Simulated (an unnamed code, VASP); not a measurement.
MgO: VASP beside the unnamed code

INCAR

```
SYSTEM = MgO
PREC = Accurate
ENCUT = 600
EDIFF = 1E-6
ISMEAR = 0
SIGMA = 0.05
LREAL = .False.
LASPH = .True.
NELM = 120
ALGO = Normal
ISIF = 2
LWAVE = .False.
LCHARG = .False.
NBANDS = 15
GGA_COMPAT = .False.
```

KPOINTS

```
regular mesh
0
Gamma
  9 9 8
  0 0 0
```

POSCAR

```
MgO
1.0
    2.9820912170      0.0000000000      0.0000000000
   -1.4910456085      2.5825667503      0.0000000000
    0.0000000000      0.0000000000      2.6394848000
Mg O
1 1
Direct
    0.0000000000      0.0000000000      0.0000000000
    0.3333333333      0.6666666667      0.5000000000
```

Input for the unnamed code:

```yaml
crystal:
  lattice:
    - [2.982091217, 0.0, 0.0]
    - [-1.4910456085, 2.5825667503, 0.0]
    - [0.0, 0.0, 2.6394848]
  atoms:
    - { symbol: Mg, position: [0.0, 0.0, 0.0] }
    - { symbol: O, position: [0.3333333333, 0.6666666667, 0.5] }
basis:
  ecutwfc: 420
kpoints:
  mp_grid: { grid: [9, 9, 8] }
hamiltonian:
  xc: lda
scf:
  occupations: { method: gaussian, width: 0.05 }
output:
  forces: true
  stress: true
  eigenvalues: true
```

Change from the starting cell: strain +0.015 along x and y, -0.015 along z, atoms carried along.

Alike in both runs: task single point; functional LDA; k mesh 9 × 9 × 8; occupations gaussian, width 0.05 eV; no spin polarisation.

|  | VASP | unnamed code |
| --- | --- | --- |
| version | VASP 6.6.1 | unnamed code |
| potentials or method | VASP PAW LDA potentials, release 64 (Mg_sv, O), cutoff 600 eV | scalar-relativistic, plane waves, PAW |
| valence electrons in the cell | 16 | 16 |

The unnamed code gave:

```
gap on the k mesh at the Fermi level (eV) : 2.65
least direct gap on the mesh (eV)         : 3.00
```

Question: Estimate VASP's values.

Answer: gap on the k mesh at the Fermi level (eV): 2.67; least direct gap on the mesh (eV): 3.02.

LDA's correlation is that of Perdew and Zunger in VASP and of Perdew and Wang (1992) in the unnamed code.

Noted on VASP's run: the cutoff is short for stress, so the pressure is rough.

Refining the calculation:

A setting needs another look in the VASP run above. ENCUT = 600 eV leaves little margin over the default cutoff (ENMAX) of the Mg_sv potential. An incomplete basis shows most in the stress, where it acts as a false pressure (Pulay stress), and so also in a relaxed cell. The usual choice for stresses is about 1.3 times the largest ENMAX.

The run was repeated with this line in the INCAR, all else as before:

```
ENCUT = 650
```

|  | first run | second run |
| --- | --- | --- |
| pressure (GPa) | -10.25 | -10.58 |
| gap on the k mesh (eV) | 2.67 | 2.67 |

With the change the pressure falls by 0.33 GPa. As far as this setting goes, the second run's values are the better ones. The other settings and the input cell are as before, and weren't tested.

Both runs used VASP 6.6.1, the later one in a build with local bug fixes that don't change this comparison.

The VASP run was started with:

```sh
cat potpaw_LDA.64/Mg_sv/POTCAR potpaw_LDA.64/O/POTCAR > POTCAR
mpirun -np 1 vasp_std > vasp.out
```
